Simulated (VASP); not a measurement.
# Cr (Cmce) in VASP: a series of runs

The runs below take Cr through relaxation of cell and atoms, single point, with PBEsol.

Program: VASP 6.6.1. These are calculated values, not measurements. Logs are shortened: lines on timing, memory, paths and dates and some standing lists are left out, and cuts for length are marked.

**1. The cell of the first run**

The structure is orthorhombic, space group Cmce (No. 64). The conventional cell has a = 4.977 Å, b = 3.289 Å, c = 6.709 Å, α = 90.00°, β = 90.00°, γ = 90.00°. Cr (site symmetry m) has 3 Cr at 1.85 to 2.43 Å within 2.5 Å.

**2. Relaxation of cell and atoms, PBEsol**

INCAR

```
PREC = Accurate ; ENCUT = 600
EDIFF = 1E-6 ; ISMEAR = 0
SIGMA = 0.1 ; LREAL = F
LASPH = T ; NELM = 60
ALGO = Normal ; ISIF = 3
LWAVE = F ; LCHARG = F
GGA = PS ; IBRION = 2
NSW = 90 ; EDIFFG = -0.04
```

KPOINTS

```
regular mesh
0
Gamma
  6 6 4
```

POSCAR

```
Cr
1.0
    2.4883407319     -1.6446028683      0.0000000000
    2.4883407319      1.6446028683      0.0000000000
    0.0000000000      0.0000000000      6.7087449643
Cr
4
Direct
    0.8500000000      0.1500000000      0.1170000000
    0.6500000000      0.3500000000      0.6170000000
    0.1500000000      0.8500000000      0.8830000000
    0.3500000000      0.6500000000      0.3830000000
```

Potentials or basis: VASP PAW PBE potentials, release 64 (Cr_pv).

Command:

```sh
$ cat potpaw_PBE.64/Cr_pv/POTCAR > POTCAR
$ mpirun -np 1 vasp_std > vasp.out
```

OUTCAR:

```text
PREC = Accurate
   ENCUT = 600
   EDIFF = 1E-6
   ISMEAR = 0
   LREAL = F
   LASPH = T
   NELM = 60
   ISIF = 3
   GGA = PS
   IBRION = 2
   NSW = 90
   EDIFFG = -0.04

 ion  position               nearest neighbor table
   1  0.850  0.150  0.117-   3 1.85   4 2.43   4 2.43   3 2.79   3 3.01   3 3.01   4 3.06   4 3.06

   2  0.650  0.350  0.617-   4 1.85   3 2.43   3 2.43   4 2.79   4 3.01   4 3.01   3 3.06   3 3.06

   3  0.150  0.850  0.883-   1 1.85   2 2.43   2 2.43   1 2.79   1 3.01   1 3.01   2 3.06   2 3.06

   4  0.350  0.650  0.383-   2 1.85   1 2.43   1 2.43   2 2.79   2 3.01   2 3.01   1 3.06   1 3.06

  LATTYP: Found a base centered orthorhombic cell.
 ALAT       =     3.2892057366
 B/A-ratio  =     1.5130344108
 C/A-ratio  =     2.0396246090

  Lattice vectors:

 A1 = (  -2.4883407319,  -1.6446028683,   0.0000000000)
 A2 = (   2.4883407319,  -1.6446028683,   0.0000000000)
 A3 = (   0.0000000000,   0.0000000000,   6.7087449643)

Analysis of symmetry for initial positions (statically):
=====================================================================
 Subroutine PRICEL returns:
 Original cell was already a primitive cell.

 Routine SETGRP: Setting up the symmetry group for a
 base centered orthorhombic supercell.

 Subroutine GETGRP returns: Found  8 space group operations
 (whereof  4 operations were pure point group operations)
 out of a pool of  8 trial point group operations.

The static configuration has the point symmetry C_2h.
 The point group associated with its full space group is D_2h.

Analysis of symmetry for dynamics (positions and initial velocities):
=====================================================================
 Subroutine PRICEL returns:
 Original cell was already a primitive cell.

 Routine SETGRP: Setting up the symmetry group for a
 base centered orthorhombic supercell.

 Subroutine GETGRP returns: Found  8 space group operations
 (whereof  4 operations were pure point group operations)
 out of a pool of  8 trial point group operations.

The dynamic configuration has the point symmetry C_2h.
 The point group associated with its full space group is D_2h.

 Subroutine INISYM returns: Found  8 space group operations
 (whereof  4 operations are pure point group operations),
 and found     1 'primitive' translations

----------------------------------------------------------------------------------------

                                     Primitive cell

  volume of cell :      54.9088

  direct lattice vectors                    reciprocal lattice vectors
     2.488340732 -1.644602868  0.000000000     0.200937112 -0.304024765  0.000000000
     2.488340732  1.644602868  0.000000000     0.200937112  0.304024765  0.000000000
     0.000000000  0.000000000  6.708744964     0.000000000  0.000000000  0.149059177

  length of vectors
     2.982709874  2.982709874  6.708744964     0.364426646  0.364426646  0.149059177

  position of ions in fractional coordinates (direct lattice)
     0.850000000  0.150000000  0.117000000
     0.650000000  0.350000000  0.617000000
     0.150000000  0.850000000  0.883000000
     0.350000000  0.650000000  0.383000000

  ion indices of the primitive-cell ions
   primitive index   ion index
                 1           1
                 2           2
                 3           3
                 4           4

----------------------------------------------------------------------------------------

 KPOINTS: regular mesh

Automatic generation of k-mesh.
 Grid dimensions read from file:
 generate k-points for:    6    6    4

 Generating k-lattice:

  Cartesian coordinates                     Fractional coordinates (reciprocal lattice)
     0.033489519 -0.050670794  0.000000000     0.166666667  0.000000000  0.000000000
     0.033489519  0.050670794  0.000000000     0.000000000  0.166666667  0.000000000
     0.000000000  0.000000000  0.037264794     0.000000000  0.000000000  0.250000000

  Length of vectors
     0.060737774  0.060737774  0.037264794

  Shift w.r.t. Gamma in fractional coordinates (k-lattice)
     0.000000000  0.000000000  0.000000000

 Subroutine IBZKPT returns following result:
 ===========================================

 Found     39 irreducible k-points:

 Following reciprocal coordinates:
            Coordinates               Weight
  0.000000  0.000000  0.000000      1.000000
  0.166667 -0.000000  0.000000      4.000000
  0.333333 -0.000000  0.000000      4.000000
  0.500000 -0.000000  0.000000      2.000000
  0.166667  0.166667  0.000000      2.000000
  0.333333  0.166667  0.000000      4.000000
[... 16 lines left out ...]
  0.333333  0.333333  0.250000      4.000000
  0.500000  0.333333  0.250000      8.000000
 [... further k-points ...]
   k-points           NKPTS =     39   k-points in BZ     NKDIM =     39   number of bands    NBANDS=     28
   number of dos      NEDOS =    301   number of ions     NIONS =      4
   total plane-waves  NPLWV =  31104
   dimension x,y,z NGX =    24 NGY =   24 NGZ =   54
   dimension x,y,z NGXF=    48 NGYF=   48 NGZF=  108
   ions per type =               4
   NGX,Y,Z   is equivalent  to a cutoff of  13.38, 13.38, 13.38 a.u.
   NGXF,Y,Z  is equivalent  to a cutoff of  26.75, 26.75, 26.76 a.u.
 SYSTEM =  unknown system
   PREC   = accura    normal or accurate (medium, high low for compatibility)
   ISTART =      0    job   : 0-new  1-cont  2-samecut
   ICHARG =      2    charge: 1-file 2-atom 10-const
   ISPIN  =      1    spin polarized calculation?
   LNONCOLLINEAR =      F non collinear calculations
   LSORBIT =      F    spin-orbit coupling
   LASPH  =      T    aspherical Exc in radial PAW
   ENCUT  =  600.0 eV  44.10 Ry    6.64 a.u.   5.96  5.96 13.40*2*pi/ulx,y,z
   NELM   =     60;   NELMIN=  2; NELMDL= -5     # of ELM steps
   EDIFF  = 0.1E-05   stopping-criterion for ELM
   LREAL  =      F    real-space projection
   EDIFFG = -.4E-01   stopping-criterion for IOM
   NSW    =     90    number of steps for IOM
   IBRION =      2    ionic relax: 0-MD 1-quasi-New 2-CG
   NFREE  =      1    steps in history (QN), initial steepest desc. (CG)
   ISIF   =      3    stress and relaxation
   ISYM   =      2    0-nonsym 1-usesym 2-fastsym
   POTIM  = 0.5000    time-step for ionic-motion
   TEBEG  =    0.0;   TEEND  =   0.0 temperature during run
   PSTRESS=    0.0 pullay stress
   NELECT =      48.0000    total number of electrons
   NUPDOWN=      -1.0000    fix difference up-down
   EMIN   =  10.00;   EMAX   =-10.00  energy-range for DOS
   EFERMI =   0.00;   METHOD = LEGACY
   ISMEAR =     0;   SIGMA  =   0.10  broadening in eV -4-tet -1-fermi 0-gaus
   EFERMI_NEDOS =   21; number of points for ismear=-14 and -15
   IALGO  =     38    algorithm
   IMIX   =      4    mixing-type and parameters
     AMIX     =   0.40;   BMIX     =  1.00
     AMIX_MAG =   1.60;   BMIX_MAG =  1.00
  volume/ion in A,a.u.               =      13.73        92.64
  Fermi-wavevector in a.u.,A,eV,Ry     =   1.565337  2.958058 33.338083  2.450280
  Thomas-Fermi vector in A             =   2.667828
   LORBIT       =      0    0 simple, 1 ext, 2 COOP (PROOUT), +10 PAW based schemes
   GGA     = PS    functional components
   LHFCALC =     F    Hartree Fock is set to
   AEXX    =    0.0000 exact exchange contribution
   IVDW    =     0    specifies the selected vdW correction
   LEPSILON=     F    determine dielectric tensor
   LRPA    =     F    only Hartree local field effects (RPA)
 conjugate gradient relaxation of ions
 non-spin polarized calculation
 Gauss-broadening in eV      SIGMA  =   0.10
  energy-cutoff  :      600.00
  volume of cell :       54.91
 maximum number of plane-waves:      1872
   NGX = 11   NGY = 11   NGZ = 27

--------------------------------------- Ionic step        1  -------------------------------------------

 number of electron      47.9999996 magnetization

 Free energy of the ion-electron system (eV)
  ---------------------------------------------------
  ext. energy  EPLUGINS =         0.00000000
  ---------------------------------------------------
  free energy    TOTEN  =       -36.91342552 eV

  energy without entropy =      -36.87604857  energy(sigma->0) =      -36.89473705

 E-fermi :   8.7328     XC(G=0): -12.6754

 val. band max:        8.7315925507   @ k =   0.5000  -0.0000   0.5000
 cond. band min:       8.7415693576   @ k =   0.0000   0.0000   0.0000
 fundamental gap:      0.0099768068
 Fermi energy:         8.7327744092

 k-point     1 :       0.0000    0.0000    0.0000
  band No.  band energies     occupation
      1     -35.8410      2.00000
      2     -35.6577      2.00000
      3     -34.3212      2.00000
      4     -34.2858      2.00000
      5     -34.2550      2.00000
      6     -34.2505      2.00000
[... 733 lines left out ...]
     27       9.8323      0.00000
     28      10.0355      0.00000

 [... further k-points ...]
[... 5 lines left out ...]
  --------------------------------------------------------------------------------------
  -------------------------------------------------------------------------------------
  Total      -12.8854981     -2.7612827      3.5919546      0.0000000     -0.0000000      0.0000000
  in kB     -375.9842235    -80.5710990    104.8091618      0.0000000     -0.0000000      0.0000000
  external PRESSURE =    -117.2487203 kB  Pullay stress =       0.0000000 kB
[... 95 lines left out ...]
  FREE ENERGIE OF THE ION-ELECTRON SYSTEM (eV)
  ---------------------------------------------------
  free  energy   TOTEN  =       -39.6451168238 eV

  energy  without entropy=      -39.6152835358  energy(sigma->0) =      -39.63020018

[... ionic steps 4 to 13 ...]

--------------------------------------- Ionic step       14  -------------------------------------------

 number of electron      48.0000021 magnetization

------------------------ aborting loop because EDIFF is reached ----------------------------------------
[... 71 lines left out ...]
--------------------------------------- Ionic step       16  -------------------------------------------

 number of electron      48.0000018 magnetization

 Free energy of the ion-electron system (eV)
  ---------------------------------------------------
  ext. energy  EPLUGINS =         0.00000000
  ---------------------------------------------------
  free energy    TOTEN  =       -41.08672461 eV

  energy without entropy =      -41.07381011  energy(sigma->0) =      -41.08026736

 E-fermi :  11.4480     XC(G=0): -14.0651

 val. band max:       11.4139497370   @ k =  -0.3333   0.3333   0.2500
 cond. band min:      11.4598071782   @ k =   0.3333   0.3333   0.0000
 fundamental gap:      0.0458574412
 Fermi energy:        11.4480176888

 k-point     1 :       0.0000    0.0000    0.0000
  band No.  band energies     occupation
      1     -32.1704      2.00000
      2     -31.6706      2.00000
      3     -31.6673      2.00000
      4     -31.4287      2.00000
      5     -31.2751      2.00000
      6     -31.2735      2.00000
[... 733 lines left out ...]
     27      12.4909      0.00000
     28      12.7750      0.00000

 [... further k-points ...]
[... 5 lines left out ...]
  --------------------------------------------------------------------------------------
  -------------------------------------------------------------------------------------
  Total       -0.0811231     -0.0293239     -0.1550823      0.0000000     -0.0000000      0.0000000
  in kB       -2.9260005     -1.0576713     -5.5936071      0.0000000     -0.0000000      0.0000000
  external PRESSURE =      -3.1924263 kB  Pullay stress =       0.0000000 kB
[... 19 lines left out ...]
  FREE ENERGIE OF THE ION-ELECTRON SYSTEM (eV)
  ---------------------------------------------------
  free  energy   TOTEN  =       -41.0867246121 eV

  energy  without entropy=      -41.0738101135  energy(sigma->0) =      -41.08026736

 reached required accuracy - stopping structural energy minimisation
```

It took 5.2 min on 1 thread of Intel Xeon 6975P-C (Granite Rapids), shared host; peak memory 0.21 GiB.

What came out:

```yaml
Free_energy: -41.0867 eV
Relaxed_volume: 11.11 Å³/atom
Relaxed_cell: a = 2.425 Å, b = 2.425 Å, c = 8.002 Å, α = 90.00°, β = 90.00°, γ = 70.68°
Space_group_after_relaxing_to_0.1_Å: Im-3m (No. 229)
Energy_gained_by_relaxing: 1043.3 meV/atom
Ionic_steps: 16
Pressure_after_relaxing: -0.3 GPa
Largest_force_after_relaxing: 0.017 eV/Å
```

Forces on the atoms (eV/Å):
```
Cr   0.000  0.002  0.017
Cr   0.000 -0.002  0.017
Cr   0.000 -0.002 -0.017
Cr   0.000  0.002 -0.017
```

The path:
```
step  energy change (eV)  largest force (eV/Å)  pressure (GPa)  volume (Å³)
   1              0.0000                2.1752          -11.72        54.91
   2             -2.5431                1.1107           -2.83        46.77
   3             -2.7317                1.2800            8.89        44.52
   4             -3.7932                0.7636           -6.23        45.83
   5             -3.9038                0.5391           -8.68        46.10
   6             -3.8382                0.3591           19.14        42.00
   7             -4.0536                0.3726            2.15        44.16
   8             -4.1315                0.2871           -1.20        44.59
   9             -4.1325                0.2911           -1.41        44.63
  10             -4.1533                0.1920            1.90        44.10
  11             -4.1533                0.1940            1.86        44.12
  12             -4.1632                0.1200           -1.80        44.67
  13             -4.1633                0.1212           -1.54        44.63
  14             -4.1726                0.0775            0.09        44.36
  15             -4.1728                0.0767            0.29        44.32
  16             -4.1733                0.0172           -0.32        44.42
```

Final structure:
```
Cr
1.0
     1.97854   -1.40283    0.00000
     1.97854    1.40283    0.00000
     0.00000    0.00000    8.00207
Cr
4
Direct
  0.75023 0.24977 0.12492
  0.74977 0.25023 0.62492
  0.24977 0.75023 0.87508
  0.25023 0.74977 0.37508
```

Caveat: the k points lie up to 0.46 Å⁻¹ apart in the final cell; the volume moved by over 15 % at a fixed basis, so the end points are rough; the highest band isn't always empty, so the run may have too few bands; the PAW data sets were made with another functional, which shifts forces and pressure a little; the run has no spin polarisation. Spin polarisation is off, so any magnetic state and its effect on volume and gap are missing.

**3. Single point, PBEsol, collinear spin, ferromagnetic start**

INCAR

```
PREC = Accurate
ENCUT = 520
EDIFF = 1E-6
ISMEAR = 0
SIGMA = 0.1
LREAL = F
LASPH = T
NELM = 150
ALGO = Normal
ISIF = 2
LWAVE = F
LCHARG = F
ISPIN = 2
MAGMOM = 3 3 3 3
LORBIT = 11
LMAXMIX = 4
GGA = PS
NBANDS = 36
```

KPOINTS

```
Automatic mesh
0
Gamma
  6 6 4
```

POSCAR is that of step 2.

Potentials or basis: VASP PAW PBE potentials, release 64 (Cr_pv).

Command:

```sh
$ cat potpaw_PBE.64/Cr_pv/POTCAR > POTCAR
$ mpirun -np 1 vasp_std > vasp.out
```

It took 92 s on 1 thread of Intel Xeon 6975P-C (Granite Rapids), shared host; peak memory 0.24 GiB.

The run converged. Its results:

| Item | Value |
| --- | --- |
| Free energy | -36.9134 eV |
| Pressure | -11.7 GPa |
| Largest force | 2.178 eV/Å |
| Band gap on the k mesh | zero (filled and empty bands overlap) |
| Net moment | 0.00 μB per cell |
| Valence electrons inside the program's atomic spheres | Cr 11.10 |

Forces on the atoms (eV/Å):
```
Cr   0.000  1.601  1.476
Cr   0.000 -1.601  1.476
Cr   0.000 -1.601 -1.476
Cr   0.000  1.601 -1.476
```

Stress tensor (GPa, compression positive):
```
-37.57   0.00   0.00
  0.00  -8.02   0.00
  0.00   0.00  10.52
```

Levels at points of the mesh, in eV from the Fermi level:
Spin up:
```
           k point  band 22  band 23  band 24  band 25  band 26  band 27
(0.00, 0.00, 0.00)    -0.67    -0.58    -0.45    -0.18     0.01     0.43
(0.50, 0.00, 0.00)    -1.25    -0.26    -0.26     0.29     0.29     1.25
(0.50, 0.50, 0.00)    -1.18    -0.30     0.03     0.54     0.78     0.86
(0.00, 0.00, 0.50)    -1.02    -0.86    -0.86     0.30     0.30     0.63
(0.50, 0.00, 0.50)    -0.64     0.00     0.00     0.45     0.45     0.94
(0.50, 0.50, 0.50)    -1.89     0.77     0.77     0.94     0.94     1.37
```
Spin down:
```
           k point  band 20  band 21  band 22  band 23  band 24  band 25  band 26  band 27  band 28  band 29
(0.00, 0.00, 0.00)    -1.92    -1.48    -0.67    -0.58    -0.45    -0.18     0.01     0.43     0.46     0.61
(0.50, 0.00, 0.00)    -1.94    -1.25    -1.25    -0.26    -0.26     0.29     0.29     1.25     1.25     1.45
(0.50, 0.50, 0.00)    -1.90    -1.32    -1.18    -0.30     0.03     0.54     0.78     0.86     1.18     1.74
(0.00, 0.00, 0.50)    -2.38    -1.02    -1.02    -0.86    -0.86     0.30     0.30     0.63     0.63     1.88
(0.50, 0.00, 0.50)    -2.19    -0.64    -0.64     0.00     0.00     0.45     0.45     0.94     0.94     1.15
(0.50, 0.50, 0.50)    -2.64    -1.89    -1.89     0.77     0.77     0.94     0.94     1.37     1.37     1.77
```

Caveat: the k points lie up to 0.38 Å⁻¹ apart, too coarse for converged energies and pressures of a metal; atoms lie so close that the PAW spheres overlap strongly, which falsifies energies and pressures; the moments typed at the start vanished in this run; the PAW data sets were made with another functional, which shifts forces and pressure a little.

**4. Single point, PBEsol, collinear spin, ferromagnetic start**

This run uses another cell than the first one, of 13.68 Å³/atom.

INCAR

```
SYSTEM = Cr
ALGO = Normal
EDIFF = 1E-6
ENCUT = 500
GGA = PS
GGA_COMPAT = .False.
ISIF = 2
ISMEAR = 0
ISPIN = 2
LASPH = .True.
LCHARG = .False.
LMAXMIX = 4
LORBIT = 11
LREAL = .False.
LWAVE = .False.
MAGMOM = 3 3 3 3
NBANDS = 36
NELM = 200
PREC = Accurate
SIGMA = 0.1
```

KPOINTS

```
k-points
0
Gamma
  6 6 6
  0 0 0
```

POSCAR

```
Cr
1.0
    1.4827270336     -4.7035147593      0.0000000000
    1.4827270336      4.7035147593      0.0000000000
    0.0000000000      0.0000000000      3.9240751706
Cr
4
Direct
    0.0980000000      0.9020000000      0.9100000000
    0.5980000000      0.4020000000      0.5900000000
    0.9020000000      0.0980000000      0.0900000000
    0.4020000000      0.5980000000      0.4100000000
```

Command:

```sh
$ cat potpaw_PBE.64/Cr_pv/POTCAR > POTCAR
$ mpirun -np 1 vasp_std > vasp.out
```

Wall time 4.2 min (1 thread of Oxide Virtual Turin-like, shared host); peak memory 0.26 GiB.

It converged, with:

| Item | Value |
| --- | --- |
| Free energy | -32.5596 eV |
| Pressure | 29.8 GPa |
| Largest force | 7.178 eV/Å |
| Band gap on the k mesh | zero (filled and empty bands overlap) |
| Net moment | 0.00 μB per cell |
| Valence electrons inside the program's atomic spheres | Cr 11.55 |

Forces on the atoms (eV/Å):
```
Cr   0.000 -4.843  5.299
Cr   0.000 -4.843 -5.299
Cr   0.000  4.843 -5.299
Cr   0.000  4.843  5.299
```

Stress tensor (GPa, compression positive):
```
29.14  0.00  0.00
 0.00 25.98  0.00
 0.00  0.00 34.40
```

Levels at points of the mesh, in eV from the Fermi level:
Spin up:
| k point | band 21 | band 22 | band 23 | band 24 | band 25 | band 26 | band 27 | band 28 |
| --- | --- | --- | --- | --- | --- | --- | --- | --- |
| (0.00, 0.00, 0.00) | -1.36 | -0.52 | 0.05 | 0.28 | 0.76 | 0.94 | 1.11 | 1.43 |
| (0.50, 0.00, 0.00) | -0.62 | -0.62 | 0.10 | 0.10 | 0.48 | 0.48 | 1.00 | 1.00 |
| (0.50, 0.50, 0.00) | -1.56 | -0.59 | -0.20 | -0.08 | 0.38 | 0.54 | 0.97 | 2.27 |
| (0.00, 0.00, 0.50) | -1.58 | -1.58 | -1.56 | -1.56 | -0.41 | -0.41 | 2.27 | 2.27 |
| (0.50, 0.00, 0.50) | -0.26 | -0.26 | -0.21 | -0.21 | 0.54 | 0.54 | 0.98 | 0.98 |
| (0.50, 0.50, 0.50) | -1.60 | -1.60 | -1.59 | -1.59 | 0.05 | 0.05 | 2.08 | 2.08 |
Spin down:
```csv
k point,band 21,band 22,band 23,band 24,band 25,band 26,band 27,band 28
"(0.00, 0.00, 0.00)",-1.36,-0.52,0.05,0.28,0.76,0.94,1.11,1.43
"(0.50, 0.00, 0.00)",-0.62,-0.62,0.10,0.10,0.48,0.48,1.00,1.00
"(0.50, 0.50, 0.00)",-1.56,-0.59,-0.20,-0.08,0.37,0.54,0.97,2.27
"(0.00, 0.00, 0.50)",-1.58,-1.58,-1.57,-1.57,-0.41,-0.41,2.27,2.27
"(0.50, 0.00, 0.50)",-0.26,-0.26,-0.21,-0.21,0.54,0.54,0.98,0.98
"(0.50, 0.50, 0.50)",-1.60,-1.60,-1.59,-1.59,0.05,0.05,2.08,2.08
```

Caveat: the k points lie up to 0.37 Å⁻¹ apart, too coarse for converged energies and pressures of a metal; atoms lie so close that the PAW spheres overlap strongly, which falsifies energies and pressures; the moments typed at the start vanished in this run; the PAW data sets were made with another functional, which shifts forces and pressure a little.

The gap in the log of VASP goes by the Fermi energy; the results here count the filled bands.

A closer look at the VASP input:

The output of one of the VASP runs behind these results (Cr, PBEsol, 6×6×4 mesh) holds a warning:

```
Your highest band is occupied at some k-points! Unless you are
performing a calculation for an insulator or semiconductor, without
unoccupied bands, you have included TOO FEW BANDS!! Please increase
the parameter NBANDS in file INCAR to ensure that the highest band
is unoccupied at all k-points. It is always recommended to include
a few unoccupied bands to accelerate the convergence of
molecular-dynamics runs (even for insulators or semiconductors),
since the presence of unoccupied bands improves wavefunction
prediction and helps to suppress 'band-crossings'.
```

With 28 bands the highest one wasn't always empty. A run without an empty band can't tell whether further states should be occupied, and if they should, its results are off.

So the calculation was run again with this line in the INCAR, all else as before:

```
NBANDS = 40
```

The warning no longer appears.

|  | first run | second run |
| --- | --- | --- |
| energy per atom, σ → 0 (eV) | -10.2701 | -10.2701 |
| relaxed volume per atom (Å³) | 11.11 | 11.09 |
| relaxed length of the first cell vector (Å) | 2.425 | 2.424 |
| relaxed length of the third cell vector (Å) | 8.002 | 7.999 |

Here the values hardly move, which could only be known by checking.

Both runs used VASP 6.6.1, the later one in a build with local bug fixes. The second took 7.4 min on one core of an Intel Xeon 6975P-C, on a shared host.
